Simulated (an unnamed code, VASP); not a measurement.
# HfTe2: VASP beside the unnamed code, part 3 of 3

One calculation is typed for both programs; each brings its own data sets. How far apart do they land? The cell is taken from a series of runs on this material, whose earlier steps may have relaxed, scaled, displaced or heated it; both programs get it as it stands.

VASP 6.6.1 and the unnamed code.

So far: Set-up; the unnamed code: zone-centre phonons, LDA; VASP: zone-centre phonons, LDA.

### 3. VASP: zone-centre phonons, LDA (continued)

Level of this step: LDA; plane waves and PAW (Hf_pv, Te) (VASP).

Numbers of over 12 decimals in the logs are rounded to 6 here.

OUTCAR, selected parts (step 3):

```text
ion  position               nearest neighbor table
   1  0.335  0.671  0.323-   2 2.87   3 2.87   2 2.87   3 2.87   2 2.88   3 2.88
   2  0.666  0.331  0.381-   1 2.87   1 2.87   1 2.88   3 3.63
   3  0.666  0.331  0.264-   1 2.87   1 2.87   1 2.88   2 3.63

  LATTYP: Found a base centered orthorhombic cell.
 ALAT       =     3.8019208911
 B/A-ratio  =     1.7840123318
 C/A-ratio  =     8.1537730237

 Subroutine GETGRP returns: Found  4 space group operations
 (whereof  2 operations were pure point group operations)

The static configuration has the point symmetry C_1h.
 The point group associated with its full space group is C_2v.

 Found     43 irreducible k-points:

   k-points           NKPTS =     43   k-points in BZ     NKDIM =     43   number of bands    NBANDS=     17

   dimension x,y,z NGX =    28 NGY =   28 NGZ =  240
   dimension x,y,z NGXF=    56 NGYF=   56 NGZF=  480

   ENCUT  =  500.0 eV  36.75 Ry    6.06 a.u.   6.93  7.09 56.52*2*pi/ulx,y,z

   NELECT =      22.0000    total number of electrons

 k-points in reciprocal lattice and weights: Automatic mesh
   0.00000000  0.00000000  0.00000000       0.007
   0.08333333 -0.00000000  0.00000000       0.028
   0.16666667 -0.00000000  0.00000000       0.028
   0.25000000 -0.00000000  0.00000000       0.028
   0.33333333  0.00000000  0.00000000       0.028
   0.41666667  0.00000000  0.00000000       0.028
   0.50000000 -0.00000000  0.00000000       0.014
   0.00000000  0.08333333  0.00000000       0.014
   0.08333333  0.08333333  0.00000000       0.028
[...]
0.16666667  0.41666667  0.00000000       0.014
   0.00000000  0.50000000  0.00000000       0.007

 dipolmoment           0.000000      0.000000     -0.000000 electrons x Angstroem

 average (electrostatic) potential at core
       1 -46.1783       2 -97.4407       3 -97.4407

  Total       -0.4838478     -1.5094870      0.0712474     -0.0000000      0.0000000      0.0000000
  in kB       -1.9394728     -6.0506812      0.2855907     -0.0000000      0.0000000      0.0000000
  external PRESSURE =      -2.5681877 kB  Pullay stress =       0.0000000 kB

  energy-cutoff  :      500.00
  volume of cell :      399.70
      direct lattice vectors                 reciprocal lattice vectors
     3.801920891  0.000000000  0.000000000     0.263024936  0.147434483  0.000000000
    -1.900960445  3.391336877  0.000000000     0.000000000  0.294868966  0.000000000
     0.000000000  0.000000000 31.000000000     0.000000000  0.000000000  0.032258065

 POSITION                                       TOTAL-FORCE (eV/Angst)
 -----------------------------------------------------------------------------------
      0.00000      2.27538     10.00000         0.000000      0.002155      0.000000
      1.90096      1.12320     11.81413        -0.000000     -0.001077      0.021468
      1.90096      1.12320      8.18587        -0.000000     -0.001077     -0.021468
 -----------------------------------------------------------------------------------
    total drift:                                0.000000      0.000048     -0.000021

 Eigenvectors and eigenvalues of the dynamical matrix
 ----------------------------------------------------

   1 f  =    5.359326 THz    33.673636 2PiTHz  178.767861 cm-1    22.164380 meV
             X         Y         Z           dx          dy          dz
      0.000000  2.275376 10.000000     0.000000    0.000000   -0.816226
      1.900960  1.123203 11.814126    -0.000000   -0.014111    0.408275
      1.900960  1.123203  8.185874     0.000000    0.014111    0.408275

   2 f  =    4.794389 THz    30.124035 2PiTHz  159.923608 cm-1    19.827991 meV
             X         Y         Z           dx          dy          dz
      0.000000  2.275376 10.000000     0.000000    0.052534   -0.000000
      1.900960  1.123203 11.814126    -0.000000   -0.030935    0.705452
      1.900960  1.123203  8.185874    -0.000000   -0.030935   -0.705452

   3 f  =    3.998007 THz    25.120216 2PiTHz  133.359146 cm-1    16.534419 meV
             X         Y         Z           dx          dy          dz
      0.000000  2.275376 10.000000     0.000000    0.764906   -0.000000
      1.900960  1.123203 11.814126    -0.000000   -0.452905   -0.048341
      1.900960  1.123203  8.185874    -0.000000   -0.452905    0.048341

   4 f  =    3.650374 THz    22.935977 2PiTHz  121.763373 cm-1    15.096727 meV
             X         Y         Z           dx          dy          dz
      0.000000  2.275376 10.000000     0.766899   -0.000000   -0.000000
      1.900960  1.123203 11.814126    -0.453798    0.000000    0.000000
      1.900960  1.123203  8.185874    -0.453798    0.000000   -0.000000

   5 f  =    1.745614 THz    10.968015 2PiTHz   58.227411 cm-1     7.219276 meV
             X         Y         Z           dx          dy          dz
      0.000000  2.275376 10.000000     0.000000   -0.000000   -0.027300
      1.900960  1.123203 11.814126     0.000000    0.706837   -0.002859
      1.900960  1.123203  8.185874    -0.000000   -0.706837   -0.002859

   6 f  =    1.520910 THz     9.556161 2PiTHz   50.732106 cm-1     6.289977 meV
             X         Y         Z           dx          dy          dz
      0.000000  2.275376 10.000000     0.000000   -0.000000   -0.000000
      1.900960  1.123203 11.814126    -0.707107    0.000000   -0.000000
      1.900960  1.123203  8.185874     0.707107   -0.000000   -0.000000

   7 f/i=    0.001130 THz     0.007103 2PiTHz    0.037707 cm-1     0.004675 meV
             X         Y         Z           dx          dy          dz
      0.000000  2.275376 10.000000     0.641768   -0.000000    0.000000
      1.900960  1.123203 11.814126     0.542279   -0.000000    0.000000
      1.900960  1.123203  8.185874     0.542279   -0.000000   -0.000000

   8 f/i=    0.002568 THz     0.016134 2PiTHz    0.085650 cm-1     0.010619 meV
             X         Y         Z           dx          dy          dz
      0.000000  2.275376 10.000000    -0.000000   -0.641997   -0.000000
      1.900960  1.123203 11.814126    -0.000000   -0.542144    0.000130
      1.900960  1.123203  8.185874    -0.000000   -0.542144   -0.000130

   9 f/i=    0.435615 THz     2.737052 2PiTHz   14.530562 cm-1     1.801559 meV
             X         Y         Z           dx          dy          dz
      0.000000  2.275376 10.000000     0.000000    0.000000   -0.577088
      1.900960  1.123203 11.814126    -0.000000   -0.013480   -0.577324
      1.900960  1.123203  8.185874     0.000000    0.013480   -0.577324

 ELASTIC MODULI CONTR FROM IONIC RELAXATION (kBar)
 Direction    XX          YY          ZZ          XY          YZ          ZX
 --------------------------------------------------------------------------------
 XX         -44.0930    -15.9881    -93.6755     -0.0000      0.0000     -0.0000
 YY         -15.9881    -37.8123    -95.3049     -0.0000      0.0000     -0.0000
 ZZ         -93.6755    -95.3049   -316.5325     -0.0000      0.0000     -0.0000
 XY          -0.0000     -0.0000     -0.0000    -24.0836     -0.0000      0.0000
 YZ           0.0000     -0.0000      0.0000     -0.0000    -38.9608     -0.0000
 ZX          -0.0000     -0.0000     -0.0000      0.0000     -0.0000    -26.0160
 --------------------------------------------------------------------------------

 vacuum level on the upper side and lower side of the slab         2.369         2.369
```

The gap is read on the k-mesh alone, so it is an upper bound where the band edges lie off the mesh. Energies printed during the response cycles are not total energies of the cell. Harder data sets than Hf_pv exist (the GW ones), and pressures, volumes and forces can shift noticeably with them.

### 4. Comparison

Known differences besides the potentials themselves: the two LDA forms differ slightly; the unnamed code cuts the interaction across the vacuum, VASP repeats the sheet with a dipole correction (LDIPOL); the data sets hold 58 valence electrons in the unnamed code (on its PAW soft_1 files) and 22 in VASP; the cutoff is 420 eV in the unnamed code and 500 eV in VASP; VASP's log shows a relativistic correction to its local exchange, the unnamed code's none. Total energies have different zeros and are not compared.

Compared:

| quantity | unnamed code | VASP | difference |
| --- | --- | --- | --- |
| optical mode 1 (cm⁻¹) | 51.4 | 50.7 | +1.22 % |
| optical mode 2 (cm⁻¹) | 58.8 | 58.2 | +1.02 % |
| optical mode 3 (cm⁻¹) | 121.7 | 121.8 | -0.06 % |
| optical mode 4 (cm⁻¹) | 133.2 | 133.4 | -0.09 % |
| optical mode 5 (cm⁻¹) | 159.2 | 159.9 | -0.48 % |
| optical mode 6 (cm⁻¹) | 177.2 | 178.8 | -0.85 % |

Modes are paired by rising frequency, not by their patterns, so a pair may set unlike modes beside each other; they are those without the splitting of longitudinal modes. Where the cell holds vacuum, a pressure given here is an average over it and none of the material.

### 5. Results

```yaml
r_m_s_difference_of_the_optical_zone_centre_modes_each_program_s_sorted_by_frequency_zone_centre_phonons_lda: 0.78 cm⁻¹
difference_in_optical_mode_1_zone_centre_phonons_lda: +1.2 %
```

In words: The r.m.s. difference of the optical zone-centre modes, each program's sorted by frequency is 0.78 cm⁻¹ (zone-centre phonons, LDA). The data sets hold unlike numbers of valence electrons (58 in the unnamed code and 22 in VASP), so part of the differences may come from the potentials. Among the rows given in per cent, the largest difference of the zone-centre phonons, LDA pair is in optical mode 1, +1.2 %. What causes the difference of the zone-centre phonons, LDA pair stays open here. How closely two codes agree says nothing of how well the functional describes the real material.

Measured cost of the runs behind these results (DFPT phonons, LDA, HfTe2, 3 atoms, k-mesh 12×12×1), on shared hosts:

| program | cutoff | hardware | wall time |
| --- | --- | --- | --- |
| VASP | 500 eV | 2 MPI ranks of Intel Xeon Platinum 8259CL at 2.50GHz (Skylake/Cascade Lake) | not given |
| unnamed code | 420 eV | 4 threads of Arm Neoverse V2 | 3 min |

### Going back: the dipole correction in a response run

The input of VASP's phonon run of HfTe2 at LDA combines linear response (IBRION = 8) with the dipole correction (LDIPOL). VASP doesn't warn of that, but in this version the combination can spoil the modes that move atoms along the normal. The modes show it: a free slab can be moved in any direction at no cost, so three of them must be zero, yet only two lie within 10 cm⁻¹ of zero.

The rerun leaves the dipole correction out. Changes to INCAR:

```diff
-LDIPOL = .TRUE.
-IDIPOL = 3
-DIPOL = 0.5 0.5 0.323
-LVHAR = .TRUE.
-KPAR = 2
+KPAR = 8
```

KPAR shares the k points among the ranks. The runs side by side:

| run | LDIPOL |
| --- | --- |
| first run | on |
| rerun | off |
| finite displacements | on |

The modes in cm⁻¹, with imaginary ones negative and each column sorted, so that a row need not be the same vibration throughout:

| no. | first run | rerun | finite displacements | unnamed code, unchanged |
| --- | --- | --- | --- | --- |
| 1 | -14.5 | -0.1 | -0.7 | 0.0 |
| 2 | -0.1 | 0.0 | -0.1 | 0.0 |
| 3 | 0.0 | 0.0 | 0.0 | 0.0 |
| 4 | 50.7 | 50.7 | 50.7 | 51.4 |
| 5 | 58.2 | 58.2 | 58.2 | 58.8 |
| 6 | 121.8 | 121.8 | 121.9 | 121.7 |
| 7 | 133.4 | 133.4 | 132.4 | 133.2 |
| 8 | 159.9 | 159.9 | 159.9 | 159.2 |
| 9 | 178.8 | 176.6 | 176.9 | 177.2 |

Finite displacements (IBRION = 6) are an independent check, and do work with the dipole correction. Row by row, the rerun and that check differ by at most 1.0 cm⁻¹. The first run was on 2 MPI ranks of Intel Xeon Platinum 8259CL at 2.50GHz (Skylake/Cascade Lake), shared host. The new runs used another build of VASP 6.6.1, on 8 MPI ranks of AMD EPYC (Zen 3) in a virtual machine, shared host.

Row by row, the first run and the rerun differ most at no. 1 (-14.5 against -0.1 cm⁻¹). Row by row, the rerun and the unnamed code differ by at most 0.8 cm⁻¹. The new values replace the first ones. The other numbers above are still those of the first settings.

[Lines on the potential files, build, host, timing and source positions are cut from VASP's logs without a mark.]

[Logs are printed without paths, hosts, clocks, repeated set-up lines and the standing remarks that a program may print on its own settings, such as how far it seeks lower states.]

[Hosts, paths, dates, database ids (printed as entryN), source tags and the programs' standing remarks are cut or masked in the printed files.]

[VASP runs that did not converge can be left out without a line of their own.]
